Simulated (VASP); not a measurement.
# PmTe (Pm-3m) in VASP: further runs

The runs below take PmTe through single point, with LDA+U.

All numbers are computed with VASP 6.6.1; they aren't measurements. Logs are shortened: lines on timing, memory, paths and dates and some standing lists are left out, and cuts for length are marked.

## Step 1: The crystal as given

The structure is cubic, space group Pm-3m (No. 221). Conventional cell: a = 3.763 Å, b = 3.763 Å, c = 3.763 Å, α = 90.00°, β = 90.00°, γ = 90.00°. Around Pm (site symmetry m-3m) lie 8 Te at 3.26 Å. Te (site symmetry m-3m) has 8 Pm at 3.26 Å as nearest neighbours.

The cell comes from a database or a generator and needn't be the stable form of this composition.

## Step 2: Single point, LDA+U, collinear spin, antiferromagnetic start

The input, INCAR:

```
SYSTEM = PmTe
PREC     = Accurate       ! precision mode
ENCUT    = 520            ! plane-wave cutoff, eV
EDIFF    = 1E-6           ! SCF threshold, eV
ISMEAR   = 0              ! smearing method
SIGMA    = 0.05           ! smearing width, eV
LREAL    = .False.        ! projectors in reciprocal space
LASPH    = .True.         ! aspherical terms in the spheres
NELM     = 120            ! most SCF steps
ALGO     = Fast           ! electronic algorithm
ISIF     = 2              ! what is computed and relaxed
LWAVE    = .False.        ! write WAVECAR
LCHARG   = .True.         ! write CHGCAR
ISPIN    = 2              ! spin polarisation
MAGMOM   = 4 -4 0 0       ! initial moments
LORBIT   = 11             ! projections on sites
LMAXMIX  = 6              ! l up to which the mixer works
LDAU     = .True.         ! DFT+U
LDAUTYPE = 2            
LDAUL    = 3 -1           ! shell
LDAUU    = 3 0            ! U, eV
LDAUJ    = 0 0          
LDAUPRINT= 1            
GGA      = CA             ! functional
LELF     = .True.         ! ELF
LVHAR    = .True.       
NBANDS   = 33             ! bands
```

The input, KPOINTS:

```
regular mesh
0
Gamma
  4 4 5
  0 0 0
```

The input, POSCAR:

```
PmTe
1.0
    3.7629149800      3.7629149800      0.0000000000
   -3.7629149800      3.7629149800      0.0000000000
    0.0000000000      0.0000000000      3.7629149800
Pm Te
2 2
Direct
    0.0000000000      0.0000000000      0.0000000000
    0.5000000000      0.5000000000      0.0000000000
    0.5000000000      0.0000000000      0.5000000000
    0.0000000000      0.5000000000      0.5000000000
```

Potentials or basis: VASP PAW PBE potentials, release 64 (Pm, Te).

On the command line:

```console
$ cat potpaw_PBE.64/Pm/POTCAR potpaw_PBE.64/Te/POTCAR > POTCAR
$ mpirun -np 1 vasp_std > vasp.out
```

OUTCAR:

```text
SYSTEM = PmTe
   PREC = Accurate
   ENCUT = 520
   EDIFF = 1E-6
   ISMEAR = 0
   LREAL = .False.
   LASPH = .True.
   NELM = 120
   ISIF = 2
   ISPIN = 2
   LORBIT = 11
   GGA = CA

 ion  position               nearest neighbor table
   1  0.000  0.000  0.000-   3 3.26   4 3.26   3 3.26   4 3.26   4 3.26   4 3.26   3 3.26   3 3.26

   2  0.500  0.500  0.000-   3 3.26   4 3.26   3 3.26   4 3.26   3 3.26   3 3.26   4 3.26   4 3.26

   3  0.500  0.000  0.500-   1 3.26   2 3.26   1 3.26   2 3.26   2 3.26   2 3.26   1 3.26   1 3.26

   4  0.000  0.500  0.500-   1 3.26   2 3.26   1 3.26   2 3.26   1 3.26   1 3.26   2 3.26   2 3.26

  LATTYP: Found a simple tetragonal cell.
 ALAT       =     5.3215653988
 C/A-ratio  =     0.7071067812

  Lattice vectors:

 A1 = (   3.7629149800,   3.7629149800,   0.0000000000)
 A2 = (  -3.7629149800,   3.7629149800,   0.0000000000)
 A3 = (   0.0000000000,   0.0000000000,   3.7629149800)

Analysis of symmetry for initial positions (statically):
=====================================================================
 Subroutine PRICEL returns following result:

  LATTYP: Found a simple cubic cell.
 ALAT       =     3.7629149800
[... 12 lines left out ...]
 Subroutine GETGRP returns: Found 16 space group operations
 (whereof 16 operations were pure point group operations)
 out of a pool of 16 trial point group operations.

The static configuration has the point symmetry D_4h.

Analysis of symmetry for dynamics (positions and initial velocities):
=====================================================================
 Subroutine PRICEL returns following result:

  LATTYP: Found a simple cubic cell.
 ALAT       =     3.7629149800
[... 12 lines left out ...]
 Subroutine GETGRP returns: Found 16 space group operations
 (whereof 16 operations were pure point group operations)
 out of a pool of 16 trial point group operations.

The dynamic configuration has the point symmetry D_4h.

Analysis of structural, dynamic, and magnetic symmetry:
=====================================================================
 Subroutine PRICEL returns following result:

  LATTYP: Found a simple cubic cell.
 ALAT       =     3.7629149800
[... 12 lines left out ...]
 Subroutine GETGRP returns: Found 16 space group operations
 (whereof 16 operations were pure point group operations)
 out of a pool of 16 trial point group operations.

The overall configuration has the point symmetry D_4h.

 Subroutine INISYM returns: Found 16 space group operations
 (whereof 16 operations are pure point group operations),
 and found     2 'primitive' translations

----------------------------------------------------------------------------------------

                                     Primitive cell

  volume of cell :      53.2811

  direct lattice vectors                    reciprocal lattice vectors
[... 177 lines left out ...]
 -0.0000  0.0000 -0.0000 -0.0000  0.0022 -0.0000 -0.0005
  0.0000 -0.0000 -0.0000 -0.0000 -0.0000  0.0018  0.0000
  0.0000  0.0000  0.0000  0.0000 -0.0005  0.0000  0.0024

spin component  2

  0.6727  0.0000 -0.3786  0.0000 -0.0000 -0.0000  0.0000
  0.0000  0.0386  0.0000 -0.0000  0.0000 -0.0000 -0.0000
 -0.3786  0.0000  0.4971  0.0000  0.0000  0.0000  0.0000
  0.0000 -0.0000  0.0000  0.9672 -0.0000 -0.0000 -0.0000
 -0.0000  0.0000  0.0000 -0.0000  0.4971 -0.0000  0.3786
 -0.0000 -0.0000  0.0000 -0.0000 -0.0000  0.9744 -0.0000
  0.0000 -0.0000  0.0000 -0.0000  0.3786 -0.0000  0.6727

 occupancies and eigenvectors

  o =  0.0018  v =  0.6616  0.0000 -0.7499 -0.0000 -0.0003 -0.0000 -0.0003  0.0000  0.0000  0.0000  0.0000  0.0000  0.0000  0.0000      0.0000  0.0000  0.0000  0.0000  0.0000  0.0000  0.0000  0.0000  0.0000  0.0000  0.0000  0.0000  0.0000  0.0000
  o =  0.0018  v =  0.0003 -0.0000 -0.0003  0.0000  0.7499 -0.0000  0.6616  0.0000  0.0000  0.0000  0.0000  0.0000  0.0000  0.0000      0.0000  0.0000  0.0000  0.0000  0.0000  0.0000  0.0000  0.0000  0.0000  0.0000  0.0000  0.0000  0.0000  0.0000
  o =  0.0018  v =  0.0000  0.0000 -0.0000  0.0000  0.0000  1.0000  0.0000  0.0000  0.0000  0.0000  0.0000  0.0000  0.0000  0.0000      0.0000  0.0000  0.0000  0.0000  0.0000  0.0000  0.0000  0.0000  0.0000  0.0000  0.0000  0.0000  0.0000  0.0000
  o =  0.0024  v = -0.0000 -0.0000 -0.0000 -1.0000 -0.0000  0.0000  0.0000  0.0000  0.0000  0.0000  0.0000  0.0000  0.0000  0.0000      0.0000  0.0000  0.0000  0.0000  0.0000  0.0000  0.0000  0.0000  0.0000  0.0000  0.0000  0.0000  0.0000  0.0000
  o =  0.0028  v =  0.7499 -0.0000  0.6616 -0.0000  0.0010  0.0000 -0.0011  0.0000  0.0000  0.0000  0.0000  0.0000  0.0000  0.0000      0.0000  0.0000  0.0000  0.0000  0.0000  0.0000  0.0000  0.0000  0.0000  0.0000  0.0000  0.0000  0.0000  0.0000
  o =  0.0028  v = -0.0011 -0.0000 -0.0010 -0.0000  0.6616 -0.0000 -0.7499  0.0000  0.0000  0.0000  0.0000  0.0000  0.0000  0.0000      0.0000  0.0000  0.0000  0.0000  0.0000  0.0000  0.0000  0.0000  0.0000  0.0000  0.0000  0.0000  0.0000  0.0000
  o =  0.0130  v = -0.0000  1.0000  0.0000 -0.0000  0.0000 -0.0000  0.0000  0.0000  0.0000  0.0000  0.0000  0.0000  0.0000  0.0000      0.0000  0.0000  0.0000  0.0000  0.0000  0.0000  0.0000  0.0000  0.0000  0.0000  0.0000  0.0000  0.0000  0.0000
  o =  0.0386  v =  0.0000  0.0000  0.0000  0.0000  0.0000  0.0000  0.0000  0.0000 -1.0000  0.0000 -0.0000 -0.0000 -0.0000  0.0000      0.0000  0.0000  0.0000  0.0000  0.0000  0.0000  0.0000  0.0000  0.0000  0.0000  0.0000  0.0000  0.0000  0.0000
  o =  0.1963  v =  0.0000  0.0000  0.0000  0.0000  0.0000  0.0000  0.0000 -0.6222 -0.0000 -0.7829  0.0000  0.0017 -0.0000 -0.0014      0.0000  0.0000  0.0000  0.0000  0.0000  0.0000  0.0000  0.0000  0.0000  0.0000  0.0000  0.0000  0.0000  0.0000
  o =  0.1963  v =  0.0000  0.0000  0.0000  0.0000  0.0000  0.0000  0.0000 -0.0014  0.0000 -0.0017  0.0000 -0.7829  0.0000  0.6222      0.0000  0.0000  0.0000  0.0000  0.0000  0.0000  0.0000  0.0000  0.0000  0.0000  0.0000  0.0000  0.0000  0.0000
  o =  0.9672  v =  0.0000  0.0000  0.0000  0.0000  0.0000  0.0000  0.0000  0.0000  0.0000 -0.0000 -1.0000 -0.0000 -0.0000 -0.0000      0.0000  0.0000  0.0000  0.0000  0.0000  0.0000  0.0000  0.0000  0.0000  0.0000  0.0000  0.0000  0.0000  0.0000
  o =  0.9736  v =  0.0000  0.0000  0.0000  0.0000  0.0000  0.0000  0.0000  0.7829 -0.0000 -0.6222  0.0000  0.0014  0.0000  0.0018      0.0000  0.0000  0.0000  0.0000  0.0000  0.0000  0.0000  0.0000  0.0000  0.0000  0.0000  0.0000  0.0000  0.0000
  o =  0.9736  v =  0.0000  0.0000  0.0000  0.0000  0.0000  0.0000  0.0000 -0.0018 -0.0000  0.0014 -0.0000  0.6222 -0.0000  0.7829      0.0000  0.0000  0.0000  0.0000  0.0000  0.0000  0.0000  0.0000  0.0000  0.0000  0.0000  0.0000  0.0000  0.0000
  o =  0.9744  v =  0.0000  0.0000  0.0000  0.0000  0.0000  0.0000  0.0000 -0.0000 -0.0000  0.0000 -0.0000  0.0000  1.0000  0.0000      0.0000  0.0000  0.0000  0.0000  0.0000  0.0000  0.0000  0.0000  0.0000  0.0000  0.0000  0.0000  0.0000  0.0000

 number of electron      42.0000013 magnetization       0.0000000

 Free energy of the ion-electron system (eV)
  ---------------------------------------------------
  ext. energy  EPLUGINS =         0.00000000
  ---------------------------------------------------
  free energy    TOTEN  =       -27.31532574 eV

  energy without entropy =      -27.29840929  energy(sigma->0) =      -27.30686751

 E-fermi :   8.6973     XC(G=0): -10.8637

 val. band max:        8.6948929591   @ k =   0.5000   0.0000   0.0000
 cond. band min:       8.7133610099   @ k =   0.2500   0.0000   0.4000
 fundamental gap:      0.0184680508
 Fermi energy:         8.6973359895

 spin component 1

 k-point     1 :       0.0000    0.0000    0.0000
  band No.  band energies     occupation
      1     -30.2806      1.00000
      2     -28.4392      1.00000
      3     -10.9104      1.00000
      4     -10.9104      1.00000
      5     -10.6257      1.00000
      6      -9.5011      1.00000
[... 637 lines left out ...]
     32      11.9306      0.00000
     33      12.0863      0.00000
 Fermi energy:         8.6973359895

 spin component 2

 k-point     1 :       0.0000    0.0000    0.0000
  band No.  band energies     occupation
      1     -30.2806      1.00000
      2     -28.4392      1.00000
      3     -10.9104      1.00000
      4     -10.9104      1.00000
      5     -10.6257      1.00000
      6      -9.5011      1.00000
[... 637 lines left out ...]
     32      11.9585      0.00000
     33      12.2119      0.00000

------------------------ aborting loop because EDIFF is reached ----------------------------------------

  FORCE on cell =-STRESS in cart. coord.  units (eV):
  Direction    XX          YY          ZZ          XY          YZ          ZX
  --------------------------------------------------------------------------------------
  -------------------------------------------------------------------------------------
  Total        1.7895653      1.7895653      1.5888547      0.0000000      0.0000000      0.0000000
  in kB       26.9063576     26.9063576     23.8886475      0.0000000      0.0000000      0.0000000
  external PRESSURE =      25.9004543 kB  Pullay stress =       0.0000000 kB

 VOLUME and BASIS-vectors are now :
 -----------------------------------------------------------------------------
  energy-cutoff  :      520.00
  volume of cell :      106.56
      direct lattice vectors                 reciprocal lattice vectors
     3.762914980  3.762914980  0.000000000     0.132875710  0.132875710  0.000000000
    -3.762914980  3.762914980  0.000000000    -0.132875710  0.132875710  0.000000000
     0.000000000  0.000000000  3.762914980     0.000000000  0.000000000  0.265751420

 POSITION                                       TOTAL-FORCE (eV/Angst)
 -----------------------------------------------------------------------------------
      0.00000      0.00000      0.00000         0.000000     -0.000000      0.000000
      0.00000      3.76291      0.00000        -0.000000      0.000000     -0.000000
      1.88146      1.88146      1.88146         0.000000     -0.000000      0.000000
     -1.88146      1.88146      1.88146         0.000000     -0.000000      0.000000
 -----------------------------------------------------------------------------------
    total drift:                                0.000000      0.000000     -0.000000

  FREE ENERGIE OF THE ION-ELECTRON SYSTEM (eV)
  ---------------------------------------------------
  free  energy   TOTEN  =       -27.3153257411 eV

  energy  without entropy=      -27.2984092853  energy(sigma->0) =      -27.30686751

 total charge

# of ion       s       p       d       f       tot
--------------------------------------------------
    1        1.998   5.527   0.528   4.340  12.394
    2        1.998   5.527   0.528   4.340  12.394
    3        1.354   2.132   0.033   0.000   3.518
    4        1.354   2.132   0.033   0.000   3.518
--------------------------------------------------
tot          6.704  15.318   1.122   8.681  31.825

 magnetization (x)

# of ion       s       p       d       f       tot
--------------------------------------------------
    1       -0.008   0.008   0.049   4.289   4.339
    2        0.008  -0.008  -0.049  -4.289  -4.339
    3        0.000   0.000   0.000   0.000   0.000
    4        0.000   0.000   0.000   0.000   0.000
--------------------------------------------------
tot          0.000   0.000   0.000   0.000   0.000
```

Run time: 14 min. Hardware: 1 thread of Intel Xeon Platinum 8375C at 2.90GHz (Ice Lake), shared host; peak memory 0.26 GiB.

What came out:

```yaml
Free_energy: -27.3153 eV
Pressure: 2.6 GPa
Band_gap_on_the_k_mesh: none (metal or under the smearing width)
Net_moment: 0.00 μB per cell
Site_moments: Pm +4.34, -4.34; Te +0.00 μB
Valence_electrons_inside_the_program's_atomic_spheres: Pm 12.39; Te 3.52
```

Stress tensor (GPa, compression positive):
```
2.69 0.00 0.00
0.00 2.69 0.00
0.00 0.00 2.39
```

Levels at points of the mesh, in eV from the Fermi level:
Spin up:
| k point | band 18 | band 19 | band 20 | band 21 | band 22 | band 23 | band 24 | band 25 |
| --- | --- | --- | --- | --- | --- | --- | --- | --- |
| (0.00, 0.00, 0.00) | -1.33 | -1.21 | -1.12 | -0.94 | -0.80 | -0.79 | 0.30 | 0.30 |
| (0.50, 0.00, 0.00) | -2.38 | -1.61 | -1.38 | -0.06 | 0.00 | 0.02 | 0.59 | 0.64 |
| (0.50, 0.50, 0.00) | -2.11 | -2.11 | -2.03 | -0.27 | 0.02 | 0.06 | 0.06 | 0.55 |
Spin down:
| k point | band 19 | band 20 | band 21 | band 22 | band 23 | band 24 |
| --- | --- | --- | --- | --- | --- | --- |
| (0.00, 0.00, 0.00) | -1.21 | -1.12 | -0.94 | -0.80 | -0.79 | 0.30 |
| (0.50, 0.00, 0.00) | -1.61 | -1.38 | -0.06 | 0.00 | 0.02 | 0.59 |
| (0.50, 0.50, 0.00) | -2.11 | -2.03 | -0.27 | 0.02 | 0.06 | 0.06 |

Eigenvalues of the final occupation matrices:
```tsv
site	spin	trace	eigenvalues
site 1 f	1	4.32	0.04 0.20 0.20 0.97 0.97 0.97 0.97
site 1 f	2	0.03	0.00 0.00 0.00 0.00 0.00 0.00 0.01
site 2 f	1	0.03	0.00 0.00 0.00 0.00 0.00 0.00 0.01
site 2 f	2	4.32	0.04 0.20 0.20 0.97 0.97 0.97 0.97
```

Caveat: the magnetic or orbital state may not be the lowest; the PAW data sets were made with another functional, which shifts forces and pressure a little; spin-orbit coupling is left out, which moves the levels of the heavy elements; the U is typed as a test and isn't derived for this compound. The state reached can hang on the start; a lower one may exist.

## Step 3: Single point, LDA+U, collinear spin, zero start

This run uses another cell than the first one: it holds 2 atoms, not 4.

Edit INCAR of step 2 so:

```diff
@@ -9,8 +9,8 @@
 NELM     = 120            ! most SCF steps
-ALGO     = Fast           ! electronic algorithm
+ALGO     = Normal         ! electronic algorithm
 ISIF     = 2              ! what is computed and relaxed
 LWAVE    = .False.        ! write WAVECAR
-LCHARG   = .True.         ! write CHGCAR
+LCHARG   = .False.        ! write CHGCAR
 ISPIN    = 2              ! spin polarisation
-MAGMOM   = 4 -4 0 0       ! initial moments
+MAGMOM   = 0 0            ! initial moments
 LORBIT   = 11             ! projections on sites
@@ -24,4 +24,2 @@
 GGA      = CA             ! functional
-LELF     = .True.         ! ELF
-LVHAR    = .True.       
-NBANDS   = 33             ! bands
+NBANDS   = 22             ! bands
```

The input, KPOINTS:

```
regular mesh
0
Gamma
  5 5 5
  0 0 0
```

The input, POSCAR:

```
PmTe
1.0
    3.7629149800      0.0000000000      0.0000000000
    0.0000000000      3.7629149800      0.0000000000
    0.0000000000      0.0000000000      3.7629149800
Pm Te
1 1
Direct
    0.0000000000      0.0000000000      0.0000000000
    0.5000000000      0.5000000000      0.5000000000
```

Potentials or basis: VASP PAW PBE potentials, release 64 (Pm, Te).

On the command line:

```console
$ cat potpaw_PBE.64/Pm/POTCAR potpaw_PBE.64/Te/POTCAR > POTCAR
$ mpirun -np 1 vasp_std > vasp.out
```

Run time: 41 s. Hardware: 1 thread of Intel Xeon Platinum 8375C at 2.90GHz (Ice Lake), shared host; peak memory 0.16 GiB.

It converged, with:

```yaml
Free_energy: -8.8942 eV
Pressure: -0.5 GPa
Band_gap_on_the_k_mesh: none (metal or under the smearing width)
Net_moment: 0.00 μB per cell
Valence_electrons_inside_the_program's_atomic_spheres: Pm 12.38; Te 3.50
```

Levels at points of the mesh, in eV from the Fermi level:
Spin up:
```tsv
k point	band 7	band 8	band 9	band 10	band 11	band 12	band 13	band 14
(0.00, 0.00, 0.00)	-1.34	-1.34	-0.82	-0.82	0.53	0.53	0.53	1.01
```
Spin down:
```csv
k point,band 7,band 8,band 9,band 10,band 11,band 12,band 13,band 14
"(0.00, 0.00, 0.00)",-1.34,-1.34,-0.82,-0.82,0.52,0.52,0.52,1.01
```

Eigenvalues of the final occupation matrices:
| site | spin | trace | eigenvalues |
| --- | --- | --- | --- |
| site 1 f | 1 | 2.18 | 0.00 0.00 0.00 0.03 0.71 0.71 0.71 |
| site 1 f | 2 | 2.18 | 0.00 0.00 0.00 0.03 0.71 0.71 0.71 |

Caveat: the magnetic or orbital state may not be the lowest; the PAW data sets were made with another functional, which shifts forces and pressure a little; spin-orbit coupling is left out, which moves the levels of the heavy elements; the U is typed as a test and isn't derived for this compound.

## Step 4: Single point, LDA+U, collinear spin, random start

This run uses another cell than the first one: it holds 2 atoms, not 4.

The input, INCAR:

```
SYSTEM = PmTe
  ALGO = Normal
  EDIFF = 1E-6
  ENCUT = 520
  GGA = CA
  ISIF = 2
  ISMEAR = 0
  ISPIN = 2
  LASPH = .TRUE.
  LCHARG = .FALSE.
  LDAU = .TRUE.
  LDAUJ = 0 0
  LDAUL = 3 -1
  LDAUPRINT = 1
  LDAUTYPE = 2
  LDAUU = 3 0
  LMAXMIX = 6
  LORBIT = 11
  LREAL = .FALSE.
  LWAVE = .FALSE.
  MAGMOM = -2.09 0
  NELM = 150
  PREC = Accurate
  SIGMA = 0.05
```

The input, KPOINTS:

```
k-points
0
G
  5 5 5
  0 0 0
```

POSCAR is that of step 3.

On the command line:

```console
$ cat potpaw_PBE.64/Pm/POTCAR potpaw_PBE.64/Te/POTCAR > POTCAR
$ mpirun -np 1 vasp_std > vasp.out
```

Wall time 46 s (1 thread of Intel Xeon Platinum 8375C at 2.90GHz (Ice Lake), shared host); peak memory 0.17 GiB.

Results (log left out):

* Free energy: -12.9303 eV
* Pressure: 3.9 GPa
* Net moment: -4.87 μB per cell
* Site moments: Pm -4.58; Te +0.05 μB
* Valence electrons inside the program's atomic spheres: Pm 12.48; Te 3.54

Levels at points of the mesh, in eV from the Fermi level:
Spin up:
```tsv
k point	band 4	band 5	band 6	band 7	band 8	band 9	band 10	band 11	band 12	band 13
(0.00, 0.00, 0.00)	-17.39	-12.56	-1.02	-1.02	-1.02	-0.59	-0.59	3.20	3.88	4.14
```
Spin down:
```csv
k point,band 12,band 13,band 14,band 15
"(0.00, 0.00, 0.00)",-0.21,-0.10,-0.10,-0.10
```

Eigenvalues of the final occupation matrices:
| site | spin | trace | eigenvalues |
| --- | --- | --- | --- |
| site 1 f | 1 | 0.02 | 0.00 0.00 0.00 0.00 0.00 0.00 0.01 |
| site 1 f | 2 | 4.50 | 0.03 0.54 0.54 0.54 0.95 0.95 0.95 |

Caveat: the magnetic or orbital state may not be the lowest; the bands computed are all filled at some k points, so no gap is given; the PAW data sets were made with another functional, which shifts forces and pressure a little; spin-orbit coupling is left out, which moves the levels of the heavy elements; the U is typed as a test and isn't derived for this compound. The state reached can hang on the start; a lower one may exist.

## Step 5: The runs side by side

| spin | k mesh | supercell matrix | gap on the mesh (eV) | pressure (GPa) | moment (μB) |
| --- | --- | --- | --- | --- | --- |
| collinear, antiferromagnetic start | 4 × 4 × 5 | [1, 1, 0, -1, 1, 0, 0, 0, 1] | none | 2.6 | 0.00 |
| collinear, zero start | 5 × 5 × 5 | - | none | -0.5 | 0.00 |
| collinear, random start | 5 × 5 × 5 | - | - | 3.9 | 4.87 |

Alike in all rows: task single point; level LDA+U; potentials or basis VASP PAW PBE potentials, release 64 (Pm, Te); Pm f U = 3 eV; cell as given; cutoff (eV) 520; smearing gaussian 0.05 eV.

Caveats: the magnetic or orbital state may not be the lowest; the PAW data sets were made with another functional, which shifts forces and pressure a little; spin-orbit coupling is left out, which moves the levels of the heavy elements; the U is typed as a test and isn't derived for this compound; the bands computed are all filled at some k points, so no gap is given (some runs).

Total energies depend on the potentials used, so only differences within one code and one set of settings carry meaning.

The «fundamental gap» in VASP's log is the distance between the sampled levels on either side of the Fermi energy, which even a metal has on a finite mesh.

A closer look at the VASP input:

The output of one of the VASP runs behind these results (PmTe, LDA+U, 5×5×5 mesh) holds a warning:

```
Your highest band is occupied at some k-points! Unless you are
performing a calculation for an insulator or semiconductor, without
unoccupied bands, you have included TOO FEW BANDS!! Please increase
the parameter NBANDS in file INCAR to ensure that the highest band
is unoccupied at all k-points. It is always recommended to include
a few unoccupied bands to accelerate the convergence of
molecular-dynamics runs (even for insulators or semiconductors),
since the presence of unoccupied bands improves wavefunction
prediction and helps to suppress 'band-crossings'.
```

With 15 bands the highest one wasn't always empty. A run without an empty band can't tell whether further states should be occupied, and if they should, its results are off.

So the calculation was run again with this line in the INCAR, and nothing else changed:

```
NBANDS = 21
```

The warning no longer appears.

|  | first run | second run |
| --- | --- | --- |
| energy per atom, σ → 0 (eV) | -6.4594 | -6.4603 |
| pressure (GPa) | 3.94 | 3.78 |
| size of the cell's net moment (μB) | 4.87 | 4.87 |

Here the values hardly move, which could only be known by checking.

Both runs used VASP 6.6.1, the later one in a build with local bug fixes. The second took 32 s on one core of an Intel Xeon Platinum 8375C, on a shared host.
